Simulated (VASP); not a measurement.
# B5W (P4/mmm) in VASP: notebook

The runs below take B5W through single point, relaxation of cell and atoms, with PBE.

Everything below comes from runs of VASP 6.6.1. Logs are shortened: lines on timing, memory, paths and dates and some standing lists are left out, and cuts for length are marked.

## Step 1: The cell of the first run

Symmetry: P4/mmm, No. 123, tetragonal system. Conventional cell: a = 2.956 Å, b = 2.956 Å, c = 5.973 Å, α = 90.00°, β = 90.00°, γ = 90.00°. B (site symmetry 4mm) has 5 B at 1.76 to 1.92 Å within 2.3 Å. Within 2.5 Å of B (site symmetry mmm) lie 8 B at 1.92 to 2.09 Å. B (site symmetry 4/mmm) has 2 B at 1.76 Å and 4 W at 2.09 Å within 2.3 Å. Within 2.8 Å of W (site symmetry 4/mmm) lie 12 B at 2.09 to 2.73 Å.

## Step 2: Single point, PBE

Contents of INCAR:

```
ALGO     = Normal         # electronic algorithm
EDIFF    = 1E-7           # SCF threshold, eV
ENCUT    = 520            # plane-wave cutoff, eV
GGA      = PE             # functional
ISIF     = 2              # what is computed and relaxed
ISMEAR   = 0              # smearing method
LASPH    = T              # aspherical terms in the spheres
LCHARG   = F              # write CHGCAR
LREAL    = F              # projectors in reciprocal space
LWAVE    = F              # write WAVECAR
NBANDS   = 24             # bands
NELM     = 100            # most SCF steps
PREC     = Accurate       # precision mode
SIGMA    = 0.1            # smearing width, eV
```

Contents of KPOINTS:

```
k-points
0
Gamma
  12 12 6
```

Contents of POSCAR:

```
B5W
1.0
    2.9563845194      0.0000000000      0.0000000000
    0.0000000000      2.9563845194      0.0000000000
    0.0000000000      0.0000000000      5.9726091259
B W
5 1
Direct
    0.5000000000      0.5000000000      0.7047483191
    0.5000000000      0.5000000000      0.2952516809
    0.5000000000      0.0000000000      0.5000000000
    0.0000000000      0.5000000000      0.5000000000
    0.5000000000      0.5000000000      0.0000000000
    0.0000000000      0.0000000000      0.0000000000
```

Potentials or basis: VASP PAW PBE potentials, release 64 (B, W_sv).

Started as:

```bash
$ cat potpaw_PBE.64/B/POTCAR potpaw_PBE.64/W_sv/POTCAR > POTCAR
$ mpirun -np 1 vasp_std > vasp.out
```

OUTCAR:

```text
EDIFF = 1E-7
   ENCUT = 520
   GGA = PE
   ISIF = 2
   ISMEAR = 0
   LASPH = T
   LREAL = F
   NELM = 100
   PREC = Accurate

 ion  position               nearest neighbor table
   1  0.500  0.500  0.705-   5 1.76   4 1.92   3 1.92   3 1.92   4 1.92   6 2.73   6 2.73   6 2.73
                             6 2.73
   2  0.500  0.500  0.295-   5 1.76   4 1.92   3 1.92   3 1.92   4 1.92   6 2.73   6 2.73   6 2.73
                             6 2.73
   3  0.500  0.000  0.500-   1 1.92   2 1.92   1 1.92   2 1.92   4 2.09   4 2.09   4 2.09   4 2.09

   4  0.000  0.500  0.500-   1 1.92   2 1.92   1 1.92   2 1.92   3 2.09   3 2.09   3 2.09   3 2.09

   5  0.500  0.500  0.000-   1 1.76   2 1.76   6 2.09   6 2.09   6 2.09   6 2.09
   6  0.000  0.000  0.000-   5 2.09   5 2.09   5 2.09   5 2.09   2 2.73   2 2.73   1 2.73   2 2.73
                             1 2.73   1 2.73   2 2.73   1 2.73

  LATTYP: Found a simple tetragonal cell.
 ALAT       =     2.9563845194
 C/A-ratio  =     2.0202409689

  Lattice vectors:

 A1 = (   2.9563845194,   0.0000000000,   0.0000000000)
 A2 = (   0.0000000000,   2.9563845194,   0.0000000000)
 A3 = (   0.0000000000,   0.0000000000,   5.9726091259)

Analysis of symmetry for initial positions (statically):
=====================================================================
 Subroutine PRICEL returns:
 Original cell was already a primitive cell.

 Routine SETGRP: Setting up the symmetry group for a
 simple tetragonal supercell.

 Subroutine GETGRP returns: Found 16 space group operations
 (whereof 16 operations were pure point group operations)
 out of a pool of 16 trial point group operations.

The static configuration has the point symmetry D_4h.

Analysis of symmetry for dynamics (positions and initial velocities):
=====================================================================
 Subroutine PRICEL returns:
 Original cell was already a primitive cell.

 Routine SETGRP: Setting up the symmetry group for a
 simple tetragonal supercell.

 Subroutine GETGRP returns: Found 16 space group operations
 (whereof 16 operations were pure point group operations)
 out of a pool of 16 trial point group operations.

The dynamic configuration has the point symmetry D_4h.

 Subroutine INISYM returns: Found 16 space group operations
 (whereof 16 operations are pure point group operations),
 and found     1 'primitive' translations

----------------------------------------------------------------------------------------

                                     Primitive cell

  volume of cell :      52.2019

  direct lattice vectors                    reciprocal lattice vectors
     2.956384519  0.000000000  0.000000000     0.338250993  0.000000000  0.000000000
     0.000000000  2.956384519  0.000000000     0.000000000  0.338250993  0.000000000
     0.000000000  0.000000000  5.972609126     0.000000000  0.000000000  0.167431014

  length of vectors
     2.956384519  2.956384519  5.972609126     0.338250993  0.338250993  0.167431014

  position of ions in fractional coordinates (direct lattice)
     0.500000000  0.500000000  0.704748319
     0.500000000  0.500000000  0.295251681
     0.500000000  0.000000000  0.500000000
     0.000000000  0.500000000  0.500000000
     0.500000000  0.500000000  0.000000000
     0.000000000  0.000000000  0.000000000

  ion indices of the primitive-cell ions
   primitive index   ion index
                 1           1
                 2           2
                 3           3
                 4           4
                 5           5
                 6           6

----------------------------------------------------------------------------------------

 KPOINTS: k-points

Automatic generation of k-mesh.
 Grid dimensions read from file:
 generate k-points for:   12   12    6

 Generating k-lattice:

  Cartesian coordinates                     Fractional coordinates (reciprocal lattice)
     0.028187583  0.000000000  0.000000000     0.083333333  0.000000000  0.000000000
     0.000000000  0.028187583  0.000000000     0.000000000  0.083333333  0.000000000
     0.000000000  0.000000000  0.027905169     0.000000000  0.000000000  0.166666667

  Length of vectors
     0.028187583  0.028187583  0.027905169

  Shift w.r.t. Gamma in fractional coordinates (k-lattice)
     0.000000000  0.000000000  0.000000000

 Subroutine IBZKPT returns following result:
 ===========================================

 Found    112 irreducible k-points:

 Following reciprocal coordinates:
            Coordinates               Weight
  0.000000  0.000000  0.000000      1.000000
  0.083333  0.000000  0.000000      4.000000
  0.166667  0.000000  0.000000      4.000000
  0.250000  0.000000  0.000000      4.000000
  0.333333  0.000000  0.000000      4.000000
  0.416667  0.000000  0.000000      4.000000
[... 16 lines left out ...]
  0.333333  0.333333  0.000000      4.000000
  0.416667  0.333333  0.000000      8.000000
 [... further k-points ...]
   k-points           NKPTS =    112   k-points in BZ     NKDIM =    112   number of bands    NBANDS=     24
   number of dos      NEDOS =    301   number of ions     NIONS =      6
   total plane-waves  NPLWV =  27648
   dimension x,y,z NGX =    24 NGY =   24 NGZ =   48
   dimension x,y,z NGXF=    48 NGYF=   48 NGZF=   96
   ions per type =               5   1
   NGX,Y,Z   is equivalent  to a cutoff of  13.50, 13.50, 13.36 a.u.
   NGXF,Y,Z  is equivalent  to a cutoff of  26.99, 26.99, 26.72 a.u.
 SYSTEM =  unknown system
   PREC   = accura    normal or accurate (medium, high low for compatibility)
   ISTART =      0    job   : 0-new  1-cont  2-samecut
   ICHARG =      2    charge: 1-file 2-atom 10-const
   ISPIN  =      1    spin polarized calculation?
   LNONCOLLINEAR =      F non collinear calculations
   LSORBIT =      F    spin-orbit coupling
   LASPH  =      T    aspherical Exc in radial PAW
   ENCUT  =  520.0 eV  38.22 Ry    6.18 a.u.   5.50  5.50 11.11*2*pi/ulx,y,z
   NELM   =    100;   NELMIN=  2; NELMDL= -5     # of ELM steps
   EDIFF  = 0.1E-06   stopping-criterion for ELM
   LREAL  =      F    real-space projection
   EDIFFG = 0.1E-05   stopping-criterion for IOM
   NSW    =      0    number of steps for IOM
   IBRION =     -1    ionic relax: 0-MD 1-quasi-New 2-CG
   NFREE  =      0    steps in history (QN), initial steepest desc. (CG)
   ISIF   =      2    stress and relaxation
   ISYM   =      2    0-nonsym 1-usesym 2-fastsym
   POTIM  = 0.5000    time-step for ionic-motion
   TEBEG  =    0.0;   TEEND  =   0.0 temperature during run
   PSTRESS=    0.0 pullay stress
   NELECT =      29.0000    total number of electrons
   NUPDOWN=      -1.0000    fix difference up-down
   EMIN   =  10.00;   EMAX   =-10.00  energy-range for DOS
   EFERMI =   0.00;   METHOD = LEGACY
   ISMEAR =     0;   SIGMA  =   0.10  broadening in eV -4-tet -1-fermi 0-gaus
   EFERMI_NEDOS =   21; number of points for ismear=-14 and -15
   IALGO  =     38    algorithm
   IMIX   =      4    mixing-type and parameters
     AMIX     =   0.40;   BMIX     =  1.00
     AMIX_MAG =   1.60;   BMIX_MAG =  1.00
  volume/ion in A,a.u.               =       8.70        58.71
  Fermi-wavevector in a.u.,A,eV,Ry     =   1.345795  2.543183 24.642378  1.811164
  Thomas-Fermi vector in A             =   2.473679
   LORBIT       =      0    0 simple, 1 ext, 2 COOP (PROOUT), +10 PAW based schemes
   GGA     = PE    functional components
   LHFCALC =     F    Hartree Fock is set to
   AEXX    =    0.0000 exact exchange contribution
   IVDW    =     0    specifies the selected vdW correction
   LEPSILON=     F    determine dielectric tensor
   LRPA    =     F    only Hartree local field effects (RPA)
 non-spin polarized calculation
 Gauss-broadening in eV      SIGMA  =   0.10
  energy-cutoff  :      520.00
  volume of cell :       52.20
 maximum number of plane-waves:      1447
 NGX is ok and might be reduce to    24
   NGX = 11   NGY = 11   NGZ = 23

 number of electron      29.0000003 magnetization

 Free energy of the ion-electron system (eV)
  ---------------------------------------------------
  ext. energy  EPLUGINS =         0.00000000
  ---------------------------------------------------
  free energy    TOTEN  =       -41.27639463 eV

  energy without entropy =      -41.26954830  energy(sigma->0) =      -41.27297147

 E-fermi :   8.4187     XC(G=0): -12.3739

 val. band max:        8.4166821906   @ k =   0.1667   0.0000   0.1667
 cond. band min:       8.4533817502   @ k =   0.5000   0.4167   0.5000
 fundamental gap:      0.0366995595
 Fermi energy:         8.4187070096

 k-point     1 :       0.0000    0.0000    0.0000
  band No.  band energies     occupation
      1     -65.9812      2.00000
      2     -30.2377      2.00000
      3     -30.1451      2.00000
      4     -30.1451      2.00000
      5      -6.7035      2.00000
      6      -3.5977      2.00000
[... 16 lines left out ...]
     23      14.7959      0.00000
     24      16.5382      0.00000

 k-point     2 :       0.0833    0.0000    0.0000
  band No.  band energies     occupation
      1     -65.9795      2.00000
      2     -30.2340      2.00000
      3     -30.1801      2.00000
      4     -30.1407      2.00000
      5      -6.6037      2.00000
      6      -3.4578      2.00000
[... 16 lines left out ...]
     23      14.8807      0.00000
     24      16.2737      0.00000

 k-point     3 :       0.1667    0.0000    0.0000
  band No.  band energies     occupation
      1     -65.9751      2.00000
      2     -30.2746      2.00000
      3     -30.2240      2.00000
      4     -30.1286      2.00000
      5      -6.3102      2.00000
      6      -3.0531      2.00000
[... 16 lines left out ...]
     23      15.1335      0.00000
     24      15.4979      0.00000
[... 514 lines left out ...]
 k-point    23 :       0.3333    0.3333    0.0000
  band No.  band energies     occupation
      1     -65.9445      2.00000
      2     -30.4794      2.00000
      3     -30.4781      2.00000
      4     -30.1591      2.00000
      5      -3.9572      2.00000
      6      -1.3931      2.00000
[... 16 lines left out ...]
     23      16.6168      0.00000
     24      18.1236      0.00000

 k-point    24 :       0.4167    0.3333    0.0000
  band No.  band energies     occupation
      1     -65.9400      2.00000
      2     -30.5690      2.00000
      3     -30.4671      2.00000
      4     -30.1498      2.00000
      5      -3.4433      2.00000
      6      -1.4569      2.00000
[... 16 lines left out ...]
     23      16.5249      0.00000
     24      17.5901      0.00000

 [... further k-points ...]
[... 5 lines left out ...]
  --------------------------------------------------------------------------------------
  -------------------------------------------------------------------------------------
  Total        0.1016287      0.1016287      0.0280512      0.0000000     -0.0000000      0.0000000
  in kB        3.1191833      3.1191833      0.8609470      0.0000000     -0.0000000      0.0000000
  external PRESSURE =       2.3664379 kB  Pullay stress =       0.0000000 kB

 VOLUME and BASIS-vectors are now :
 -----------------------------------------------------------------------------
  energy-cutoff  :      520.00
  volume of cell :       52.20
      direct lattice vectors                 reciprocal lattice vectors
     2.956384519  0.000000000  0.000000000     0.338250993  0.000000000  0.000000000
     0.000000000  2.956384519  0.000000000     0.000000000  0.338250993  0.000000000
     0.000000000  0.000000000  5.972609126     0.000000000  0.000000000  0.167431014

 POSITION                                       TOTAL-FORCE (eV/Angst)
 -----------------------------------------------------------------------------------
      1.47819      1.47819      4.20919        -0.000000     -0.000000     -0.007035
      1.47819      1.47819      1.76342         0.000000      0.000000      0.007035
      1.47819      0.00000      2.98630        -0.000000      0.000000      0.000000
      0.00000      1.47819      2.98630        -0.000000      0.000000      0.000000
      1.47819      1.47819      0.00000        -0.000000      0.000000      0.000000
      0.00000      0.00000      0.00000        -0.000000      0.000000      0.000000
 -----------------------------------------------------------------------------------
    total drift:                                0.000000      0.000000      0.000000

  FREE ENERGIE OF THE ION-ELECTRON SYSTEM (eV)
  ---------------------------------------------------
  free  energy   TOTEN  =       -41.2763946347 eV

  energy  without entropy=      -41.2695483034  energy(sigma->0) =      -41.27297147
```

Run time: 53 s. Hardware: 1 thread of Intel Xeon 6975P-C (Granite Rapids), shared host; peak memory 0.25 GiB.

What came out:

```yaml
Free_energy: -41.2764 eV
Pressure: 0.2 GPa
Largest_force: 0.007 eV/Å
```

Forces in eV/Å, atoms in the order of the input:
```
B    0.000  0.000 -0.007
B    0.000  0.000  0.007
B    0.000  0.000  0.000
B    0.000  0.000  0.000
B    0.000  0.000  0.000
W    0.000  0.000  0.000
```

Stress tensor (GPa, compression positive):
```
0.31 0.00 0.00
0.00 0.31 0.00
0.00 0.00 0.09
```

Caveat: spin-orbit coupling is left out, which moves the levels of the heavy elements.

## Step 3: Relaxation of cell and atoms, PBE

This run uses another cell than the first one, of 8.78 Å³/atom, 1.009 times its volume.

Contents of INCAR:

```
PREC = Accurate
ENCUT = 600
EDIFF = 1E-6
ISMEAR = 0
SIGMA = 0.1
LREAL = False
LASPH = True
NELM = 100
ALGO = Normal
ISIF = 3
LWAVE = False
LCHARG = False
GGA = PE
IBRION = 2
NSW = 90
EDIFFG = -0.04
```

Contents of KPOINTS:

```
regular mesh
0
Gamma
  6 6 4
```

Contents of POSCAR:

```
B5W
1.0
    2.9573078037      0.0000000000      0.0000000000
    0.0000000000      2.9573078037      0.0000000000
    0.0000000000      0.0000000000      6.0207246962
B W
5 1
Direct
    0.5000000000      0.5000000000      0.7005704016
    0.5000000000      0.5000000000      0.2994295984
    0.5000000000      0.0000000000      0.5000000000
    0.0000000000      0.5000000000      0.5000000000
    0.5000000000      0.5000000000      0.0000000000
    0.0000000000      0.0000000000      0.0000000000
```

Potentials or basis: VASP PAW PBE potentials, release 64 (B, W_sv).

Started as:

```bash
$ cat potpaw_PBE.64/B/POTCAR potpaw_PBE.64/W_sv/POTCAR > POTCAR
$ mpirun -np 1 vasp_std > vasp.out
```

Run time: 28 s. Hardware: 1 thread of Intel Xeon 6975P-C (Granite Rapids), shared host; peak memory 0.19 GiB.

It converged, with:

* Free energy: -41.2735 eV
* Relaxed volume: 8.74 Å³/atom
* Relaxed cell: a = 2.954 Å, b = 2.954 Å, c = 6.007 Å, α = 90.00°, β = 90.00°, γ = 90.00°
* Space group after relaxing (to 0.05 Å): P4/mmm (No. 123)
* Energy gained by relaxing: 1.2 meV/atom
* Ionic steps: 4
* Pressure after relaxing: -0.4 GPa
* Largest force after relaxing: 0.033 eV/Å

Forces in eV/Å, atoms in the order of the input:
```
B    0.000  0.000 -0.033
B    0.000  0.000  0.033
B    0.000  0.000  0.000
B    0.000  0.000  0.000
B    0.000  0.000  0.000
W    0.000  0.000  0.000
```

Step by step:
```tsv
step	energy change (eV)	largest force (eV/Å)	pressure (GPa)	volume (Å³)
1	0.0000	0.3101	-1.03	52.66
2	-0.0063	0.0900	0.74	52.23
3	-0.0063	0.0881	0.75	52.22
4	-0.0074	0.0334	-0.42	52.42
```

Final structure:
```xyz
6
Lattice="2.9539 0.0000 0.0000 0.0000 2.9539 0.0000 0.0000 0.0000 6.0069" Properties=species:S:1:pos:R:3 pbc="T T T"
B     1.4770    1.4770    4.2316
B     1.4770    1.4770    1.7753
B     1.4770    2.9539    3.0035
B     0.0000    1.4770    3.0035
B     1.4770    1.4770    6.0069
W     0.0000    2.9539    6.0069
```

Levels at points of the mesh, in eV from the Fermi level:
| k point | band 11 | band 12 | band 13 | band 14 | band 15 | band 16 | band 17 | band 18 |
| --- | --- | --- | --- | --- | --- | --- | --- | --- |
| (0.00, 0.00, 0.00) | -3.77 | -2.80 | -0.64 | -0.64 | 0.83 | 1.27 | 1.27 | 2.95 |
| (0.50, 0.00, 0.00) | -5.20 | -2.92 | -1.16 | -0.70 | 1.03 | 2.67 | 3.11 | 3.16 |
| (0.50, 0.50, 0.00) | -5.56 | -5.56 | -1.89 | -1.89 | 0.20 | 0.20 | 0.54 | 0.87 |
| (0.00, 0.00, 0.50) | -3.86 | -0.30 | 0.07 | 0.07 | 0.55 | 0.55 | 0.83 | 2.67 |
| (0.50, 0.00, 0.50) | -4.88 | -4.06 | -1.54 | 0.85 | 0.93 | 1.77 | 2.76 | 2.99 |
| (0.50, 0.50, 0.50) | -5.00 | -5.00 | -2.09 | -2.09 | -1.41 | -0.64 | -0.31 | -0.31 |

Caveat: the bands computed are all filled at some k points, so no gap is given; spin-orbit coupling is left out, which moves the levels of the heavy elements.

(Part 1 of 2 ends here.)

A closer look at the VASP input:

There is a warning in the output of one of the VASP runs behind these results (B5W, PBE, 6×6×4 mesh):

```
Your highest band is occupied at some k-points! Unless you are
performing a calculation for an insulator or semiconductor, without
unoccupied bands, you have included TOO FEW BANDS!! Please increase
the parameter NBANDS in file INCAR to ensure that the highest band
is unoccupied at all k-points. It is always recommended to include
a few unoccupied bands to accelerate the convergence of
molecular-dynamics runs (even for insulators or semiconductors),
since the presence of unoccupied bands improves wavefunction
prediction and helps to suppress 'band-crossings'.
```

With 18 bands the highest one wasn't always empty. A run without an empty band can't tell whether further states should be occupied, and if they should, its results are off.

The run was repeated with this line in the INCAR, and nothing else changed:

```
NBANDS = 26
```

The warning no longer appears.

|  | first run | second run |
| --- | --- | --- |
| energy per atom, σ → 0 (eV) | -6.8782 | -6.8782 |
| relaxed volume per atom (Å³) | 8.74 | 8.74 |
| relaxed length of the first cell vector (Å) | 2.954 | 2.954 |
| relaxed length of the third cell vector (Å) | 6.007 | 6.007 |

Here the values hardly move, which could only be known by checking.

Both runs used VASP 6.6.1, the later one in a build with local bug fixes. The second took 47 s on one core of an Intel Xeon 6975P-C, on a shared host.
